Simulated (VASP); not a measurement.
# AlAs4 (I-43m) in VASP: relaxation of cell and atoms with PBE

Aim: the relaxation of cell and atoms of AlAs4 with PBE.

All numbers are computed with VASP 6.6.1; they aren't measurements. Logs are shortened: lines on timing, memory, paths and dates and some standing lists are left out, and cuts for length are marked.

**1. The cell of the first run**

Symmetry: I-43m, No. 217, cubic system. The conventional cell has a = 6.588 Å, b = 6.588 Å, c = 6.588 Å, α = 90.00°, β = 90.00°, γ = 90.00°. Al (site symmetry -43m) has 4 As at 1.96 Å within 2.6 Å. As (site symmetry 3m) has 1 Al at 1.96 Å within 2.6 Å.

The cell was generated, and may not be a known phase.

**2. Relaxation of cell and atoms, PBE**

Contents of INCAR:

```
SYSTEM = AlAs4
ALGO = Normal ; EDIFF = 1E-7
EDIFFG = -0.08 ; ENCUT = 500
GGA = PE ; GGA_COMPAT = .FALSE.
IBRION = 2 ; ISIF = 3
ISMEAR = 0 ; LASPH = .TRUE.
LCHARG = .FALSE. ; LREAL = .FALSE.
LWAVE = .FALSE. ; NELM = 120
NELMIN = 4 ; NSW = 36
PREC = Accurate ; SIGMA = 0.2
```

Contents of KPOINTS:

```
k-points
0
G
  4 4 4
  0 0 0
```

Contents of POSCAR:

```
AlAs4
1.0
   -3.2939267000      3.2939267000      3.2939267000
    3.2939267000     -3.2939267000      3.2939267000
    3.2939267000      3.2939267000     -3.2939267000
Al As
1 4
Direct
    0.0000000000      0.0000000000      0.0000000000
    0.3440000100      0.3440000100      0.3440000100
    0.6559999900      0.0000000000      0.0000000000
    0.0000000000      0.0000000000      0.6559999900
    0.0000000000      0.6559999900      0.0000000000
```

Potentials or basis: VASP PAW PBE potentials, release 64 (Al, As).

Started as:

```sh
$ cat potpaw_PBE.64/Al/POTCAR potpaw_PBE.64/As/POTCAR > POTCAR
$ mpirun -np 1 vasp_std > vasp.out
```

OUTCAR:

```text
SYSTEM = AlAs4
   EDIFF = 1E-7
   EDIFFG = -0.08
   ENCUT = 500
   GGA = PE
   IBRION = 2
   ISIF = 3
   ISMEAR = 0
   LASPH = .TRUE.
   LREAL = .FALSE.
   NELM = 120
   NELMIN = 4
   NSW = 36
   PREC = Accurate

 ion  position               nearest neighbor table
   1  0.000  0.000  0.000-   2 1.96   3 1.96   4 1.96   5 1.96
   2  0.344  0.344  0.344-   1 1.96
   3  0.656  0.000  0.000-   1 1.96
   4  0.000  0.000  0.656-   1 1.96
   5  0.000  0.656  0.000-   1 1.96

  LATTYP: Found a body centered cubic cell.
 ALAT       =     6.5878534000

  Lattice vectors:

 A1 = (  -3.2939267000,   3.2939267000,   3.2939267000)
 A2 = (   3.2939267000,  -3.2939267000,   3.2939267000)
 A3 = (   3.2939267000,   3.2939267000,  -3.2939267000)

Analysis of symmetry for initial positions (statically):
=====================================================================
 Subroutine PRICEL returns:
 Original cell was already a primitive cell.

 Routine SETGRP: Setting up the symmetry group for a
 body centered cubic supercell.

 Subroutine GETGRP returns: Found 24 space group operations
 (whereof 24 operations were pure point group operations)
 out of a pool of 48 trial point group operations.

The static configuration has the point symmetry T_d .

Analysis of symmetry for dynamics (positions and initial velocities):
=====================================================================
 Subroutine PRICEL returns:
 Original cell was already a primitive cell.

 Routine SETGRP: Setting up the symmetry group for a
 body centered cubic supercell.

 Subroutine GETGRP returns: Found 24 space group operations
 (whereof 24 operations were pure point group operations)
 out of a pool of 48 trial point group operations.

The dynamic configuration has the point symmetry T_d .

 Subroutine INISYM returns: Found 24 space group operations
 (whereof 24 operations are pure point group operations),
 and found     1 'primitive' translations

----------------------------------------------------------------------------------------

                                     Primitive cell

  volume of cell :     142.9558

  direct lattice vectors                    reciprocal lattice vectors
    -3.293926700  3.293926700  3.293926700     0.000000000  0.151794513  0.151794513
     3.293926700 -3.293926700  3.293926700     0.151794513  0.000000000  0.151794513
     3.293926700  3.293926700 -3.293926700     0.151794513  0.151794513  0.000000000

  length of vectors
     5.705248401  5.705248401  5.705248401     0.214669859  0.214669859  0.214669859

  position of ions in fractional coordinates (direct lattice)
     0.000000000  0.000000000  0.000000000
     0.344000010  0.344000010  0.344000010
     0.655999990  0.000000000  0.000000000
     0.000000000  0.000000000  0.655999990
     0.000000000  0.655999990  0.000000000

  ion indices of the primitive-cell ions
   primitive index   ion index
                 1           1
                 2           2
                 3           3
                 4           4
                 5           5

----------------------------------------------------------------------------------------

 KPOINTS: k-points

Automatic generation of k-mesh.
 Grid dimensions read from file:
 generate k-points for:    4    4    4

 Generating k-lattice:

  Cartesian coordinates                     Fractional coordinates (reciprocal lattice)
     0.000000000  0.037948628  0.037948628     0.250000000  0.000000000  0.000000000
     0.037948628  0.000000000  0.037948628     0.000000000  0.250000000  0.000000000
     0.037948628  0.037948628  0.000000000     0.000000000  0.000000000  0.250000000

  Length of vectors
     0.053667465  0.053667465  0.053667465

  Shift w.r.t. Gamma in fractional coordinates (k-lattice)
     0.000000000  0.000000000  0.000000000

 Subroutine IBZKPT returns following result:
 ===========================================

 Found      8 irreducible k-points:

 Following reciprocal coordinates:
            Coordinates               Weight
  0.000000  0.000000  0.000000      1.000000
  0.250000  0.000000  0.000000     12.000000
  0.500000  0.000000  0.000000      6.000000
  0.250000  0.250000  0.000000     24.000000
  0.250000  0.250000  0.250000      2.000000
 -0.250000  0.250000  0.250000      6.000000
  0.500000  0.500000  0.250000     12.000000
  0.500000  0.500000  0.500000      1.000000
   k-points           NKPTS =      8   k-points in BZ     NKDIM =      8   number of bands    NBANDS=     15
   number of dos      NEDOS =    301   number of ions     NIONS =      5
   total plane-waves  NPLWV =  74088
   dimension x,y,z NGX =    42 NGY =   42 NGZ =   42
   dimension x,y,z NGXF=    84 NGYF=   84 NGZF=   84
   ions per type =               1   4
   NGX,Y,Z   is equivalent  to a cutoff of  12.24, 12.24, 12.24 a.u.
   NGXF,Y,Z  is equivalent  to a cutoff of  24.48, 24.48, 24.48 a.u.
 SYSTEM =  AlAs4
   PREC   = accura    normal or accurate (medium, high low for compatibility)
   ISTART =      0    job   : 0-new  1-cont  2-samecut
   ICHARG =      2    charge: 1-file 2-atom 10-const
   ISPIN  =      1    spin polarized calculation?
   LNONCOLLINEAR =      F non collinear calculations
   LSORBIT =      F    spin-orbit coupling
   LASPH  =      T    aspherical Exc in radial PAW
   ENCUT  =  500.0 eV  36.75 Ry    6.06 a.u.  10.40 10.40 10.40*2*pi/ulx,y,z
   NELM   =    120;   NELMIN=  4; NELMDL= -5     # of ELM steps
   EDIFF  = 0.1E-06   stopping-criterion for ELM
   LREAL  =      F    real-space projection
   EDIFFG = -.8E-01   stopping-criterion for IOM
   NSW    =     36    number of steps for IOM
   IBRION =      2    ionic relax: 0-MD 1-quasi-New 2-CG
   NFREE  =      1    steps in history (QN), initial steepest desc. (CG)
   ISIF   =      3    stress and relaxation
   ISYM   =      2    0-nonsym 1-usesym 2-fastsym
   POTIM  = 0.5000    time-step for ionic-motion
   TEBEG  =    0.0;   TEEND  =   0.0 temperature during run
   PSTRESS=    0.0 pullay stress
   NELECT =      23.0000    total number of electrons
   NUPDOWN=      -1.0000    fix difference up-down
   EMIN   =  10.00;   EMAX   =-10.00  energy-range for DOS
   EFERMI =   0.00;   METHOD = LEGACY
   ISMEAR =     0;   SIGMA  =   0.20  broadening in eV -4-tet -1-fermi 0-gaus
   EFERMI_NEDOS =   21; number of points for ismear=-14 and -15
   IALGO  =     38    algorithm
   IMIX   =      4    mixing-type and parameters
     AMIX     =   0.40;   BMIX     =  1.00
     AMIX_MAG =   1.60;   BMIX_MAG =  1.00
  volume/ion in A,a.u.               =      28.59       192.94
  Fermi-wavevector in a.u.,A,eV,Ry     =   0.890397  1.682606 10.786783  0.792806
  Thomas-Fermi vector in A             =   2.012082
   LORBIT       =      0    0 simple, 1 ext, 2 COOP (PROOUT), +10 PAW based schemes
   GGA     = PE    functional components
   LHFCALC =     F    Hartree Fock is set to
   AEXX    =    0.0000 exact exchange contribution
   IVDW    =     0    specifies the selected vdW correction
   LEPSILON=     F    determine dielectric tensor
   LRPA    =     F    only Hartree local field effects (RPA)
 conjugate gradient relaxation of ions
 non-spin polarized calculation
 Gauss-broadening in eV      SIGMA  =   0.20
  energy-cutoff  :      500.00
  volume of cell :      142.96
 maximum number of plane-waves:      3649
 NGX is ok and might be reduce to    42
   NGX = 21   NGY = 21   NGZ = 21

--------------------------------------- Ionic step        1  -------------------------------------------

 number of electron      22.9999995 magnetization

 Free energy of the ion-electron system (eV)
  ---------------------------------------------------
  ext. energy  EPLUGINS =         0.00000000
  ---------------------------------------------------
  free energy    TOTEN  =       -11.21186660 eV

  energy without entropy =      -11.12968150  energy(sigma->0) =      -11.17077405

------------------------ aborting loop because EDIFF is reached ----------------------------------------

  FORCE on cell =-STRESS in cart. coord.  units (eV):
  Direction    XX          YY          ZZ          XY          YZ          ZX
  --------------------------------------------------------------------------------------
  -------------------------------------------------------------------------------------
  Total       18.7573360     18.7573360     18.7573360      0.0000000     -0.0000000     -0.0000000
  in kB      210.2228680    210.2228680    210.2228680      0.0000000     -0.0000000     -0.0000000
  external PRESSURE =     210.2228680 kB  Pullay stress =       0.0000000 kB
[... 690 lines left out ...]
 k-point     8 :       0.5000    0.5000    0.5000
  band No.  band energies     occupation
      1      -6.1188      2.00000
      2      -6.1188      2.00000
      3      -6.1188      2.00000
      4      -3.6685      2.00000
      5      -0.8258      2.00000
      6      -0.1410      2.00000
      7      -0.1410      2.00000
      8       3.1338      2.00000
      9       3.1338      2.00000
     10       3.1338      2.00000
     11       7.8522      0.00000
     12       7.8522      0.00000
     13       7.8522      0.00000
     14       9.9993      0.00000
     15       9.9993      0.00000

[... ionic steps 4 to 23 ...]

--------------------------------------- Ionic step       24  -------------------------------------------

 number of electron      22.9999998 magnetization

------------------------ aborting loop because EDIFF is reached ----------------------------------------

  FORCE on cell =-STRESS in cart. coord.  units (eV):
  Direction    XX          YY          ZZ          XY          YZ          ZX
  --------------------------------------------------------------------------------------
  -------------------------------------------------------------------------------------
  Total        1.2614996      1.2614996      1.2614996      0.0000000     -0.0000000     -0.0000000
  in kB       19.0499337     19.0499337     19.0499337      0.0000000     -0.0000000     -0.0000000
  external PRESSURE =      19.0499337 kB  Pullay stress =       0.0000000 kB
[... 63 lines left out ...]
  energy  without entropy=      -21.0738285889  energy(sigma->0) =      -21.08942576

--------------------------------------- Ionic step       26  -------------------------------------------

 number of electron      23.0000000 magnetization

 Free energy of the ion-electron system (eV)
  ---------------------------------------------------
  ext. energy  EPLUGINS =         0.00000000
  ---------------------------------------------------
  free energy    TOTEN  =       -21.11253299 eV

  energy without entropy =      -21.08135150  energy(sigma->0) =      -21.09694224

 E-fermi :   5.0439     XC(G=0):  -9.7353

 val. band max:        4.5687175402   @ k =   0.2500   0.2500   0.0000
 cond. band min:       5.0654924119   @ k =   0.5000   0.0000   0.0000
 fundamental gap:      0.4967748716
 Fermi energy:         5.0438562422

 k-point     1 :       0.0000    0.0000    0.0000
  band No.  band energies     occupation
      1      -8.8495      2.00000
      2      -4.4893      2.00000
      3      -4.4893      2.00000
      4      -4.4893      2.00000
      5      -0.3362      2.00000
      6      -0.3362      2.00000
      7      -0.3362      2.00000
      8       1.5357      2.00000
      9       1.5357      2.00000
     10       1.5357      2.00000
     11       2.9492      2.00000
     12       6.9189      0.00000
[... 159 lines left out ...]
  FREE ENERGIE OF THE ION-ELECTRON SYSTEM (eV)
  ---------------------------------------------------
  free  energy   TOTEN  =       -21.1125329851 eV

  energy  without entropy=      -21.0813514959  energy(sigma->0) =      -21.09694224

 reached required accuracy - stopping structural energy minimisation
```

It took 7.3 min on 1 thread of Intel Xeon 8481C, shared host; peak memory 0.27 GiB.

Results:

```yaml
Free_energy: -21.1125 eV
Relaxed_volume: 21.73 Å³/atom
Relaxed_cell: a = 5.206 Å, b = 5.206 Å, c = 5.206 Å, α = 109.47°, β = 109.47°, γ = 109.47°
Space_group_after_relaxing_to_0.1_Å: Im-3m (No. 229)
Pressure_after_relaxing: 0.2 GPa
Largest_force_after_relaxing: 0.025 eV/Å
```

Forces in eV/Å, atoms in the order of the input:
```
Al   0.000  0.000  0.000
As   0.015  0.015  0.015
As   0.015 -0.015 -0.015
As  -0.015 -0.015  0.015
As  -0.015  0.015 -0.015
```

Final structure:
```
Al As
1.0
    -3.00587    3.00587    3.00587
     3.00587   -3.00587    3.00587
     3.00587    3.00587   -3.00587
Al As
1 4
Direct
  0.00000 0.00000 0.00000
  0.49909 0.49909 0.49909
  0.50091 0.00000 0.00000
  0.00000 0.00000 0.50091
  0.00000 0.50091 0.00000
```

Caveat: the volume moved by over 15 % at a fixed basis, so the end points are rough; the highest band isn't always empty, so the run may have too few bands.

A second look at the settings:

There is a warning in the output of the VASP run above:

```
Your highest band is occupied at some k-points! Unless you are
performing a calculation for an insulator or semiconductor, without
unoccupied bands, you have included TOO FEW BANDS!! Please increase
the parameter NBANDS in file INCAR to ensure that the highest band
is unoccupied at all k-points. It is always recommended to include
a few unoccupied bands to accelerate the convergence of
molecular-dynamics runs (even for insulators or semiconductors),
since the presence of unoccupied bands improves wavefunction
prediction and helps to suppress 'band-crossings'.
```

With 15 bands the highest one wasn't always empty. A run without an empty band can't tell whether further states should be occupied, and if they should, its results are off.

The run was repeated with this line in the INCAR, all else as before:

```
NBANDS = 21
```

The warning no longer appears.

|  | first run | second run |
| --- | --- | --- |
| energy per atom, σ → 0 (eV) | -4.2194 | -4.2284 |
| relaxed volume per atom (Å³) | 21.73 | 21.74 |
| relaxed length of the first cell vector (Å) | 5.206 | 5.207 |

With the change the energy per atom falls by 0.0090 eV. As far as this setting goes, the second run's values are the better ones. But the second run ends far from its input cell, whose plane waves it kept, so it should be relaxed again from there. The other settings and the input cell are as before, and weren't tested.

Both runs used VASP 6.6.1, the later one in a build with local bug fixes that don't change this comparison. The second took 6.4 min on one core of an Intel Xeon 6975P-C, on a shared host.
